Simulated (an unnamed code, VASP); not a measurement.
**MgO: VASP beside the unnamed code**

Contents of INCAR:

```
SYSTEM = MgO
PREC = Accurate ; ENCUT = 600
EDIFF = 1E-6 ; ISMEAR = 0
SIGMA = 0.05 ; LREAL = .False.
LASPH = .True. ; NELM = 120
ALGO = Normal ; ISIF = 2
LWAVE = .False. ; LCHARG = .False.
NBANDS = 15 ; GGA_COMPAT = .False.
```

KPOINTS

```
Automatic mesh
0
Gamma
  10 10 10
  0 0 0
```

The input POSCAR:

```
MgO
1.0
    0.0934128125      2.1351500000      2.1351500000
    2.1351500000      0.0934128125      2.1351500000
    2.2285628125      2.2285628125      0.0000000000
Mg O
1 1
Direct
    0.0000000000      0.0000000000      0.0000000000
    0.5000000000      0.5000000000      0.5000000000
```

Input for the unnamed code:

```yaml
crystal:
  lattice:
    - [0.0934128125, 2.13515, 2.13515]
    - [2.13515, 0.0934128125, 2.13515]
    - [2.2285628125, 2.2285628125, 0.0]
  atoms:
    - { symbol: Mg, position: [0.0, 0.0, 0.0] }
    - { symbol: O, position: [0.5, 0.5, 0.5] }
basis:
  ecutwfc: 420
kpoints:
  mp_grid: { grid: [10, 10, 10] }
hamiltonian:
  xc: lda
scf:
  occupations: { method: gaussian, width: 0.05 }
output:
  forces: true
  stress: true
  eigenvalues: true
```

Change from the starting cell: strain +0.0875 x Voigt [0, 0, 0, 0, 0, 1], atoms carried along.

Alike in both runs: task single point; functional LDA; k mesh 10 × 10 × 10; occupations gaussian, width 0.05 eV; no spin polarisation.

|  | VASP | unnamed code |
| --- | --- | --- |
| version | VASP 6.6.1 | unnamed code |
| potentials or method | VASP PAW LDA potentials, release 64 (Mg_sv, O), cutoff 600 eV | scalar-relativistic, plane waves, PAW |
| valence electrons in the cell | 16 | 16 |

VASP gave:

```
gap on the k mesh at the Fermi level (eV) : 3.87
least direct gap on the mesh (eV)         : 3.87
```

Problem. Which values does the unnamed code return?

Solution. gap on the k mesh at the Fermi level (eV): 3.85; least direct gap on the mesh (eV): 3.85.

LDA's correlation is that of Perdew and Zunger in VASP and of Perdew and Wang (1992) in the unnamed code.

Noted on VASP's run: the cutoff is short for stress, so the pressure is rough.

Refining the calculation:

A setting needs another look in the VASP run above. ENCUT = 600 eV leaves little margin over the default cutoff (ENMAX) of the Mg_sv potential. An incomplete basis shows most in the stress, where it acts as a false pressure (Pulay stress), and so also in a relaxed cell. The usual choice for stresses is about 1.3 times the largest ENMAX.

So the calculation was run again with this line in the INCAR, and nothing else changed:

```
ENCUT = 650
```

|  | first run | second run |
| --- | --- | --- |
| pressure (GPa) | -11.13 | -11.48 |
| gap on the k mesh (eV) | 3.87 | 3.87 |

With the change the pressure falls by 0.35 GPa. As far as this setting goes, the second run's values are the better ones. The other settings and the input cell are as before, and weren't tested.

Both runs used VASP 6.6.1, the later one in a build with local bug fixes that don't change this comparison.

The VASP run was launched with:

```sh
cat potpaw_LDA.64/Mg_sv/POTCAR potpaw_LDA.64/O/POTCAR > POTCAR
mpirun -np 1 vasp_std > vasp.out
```
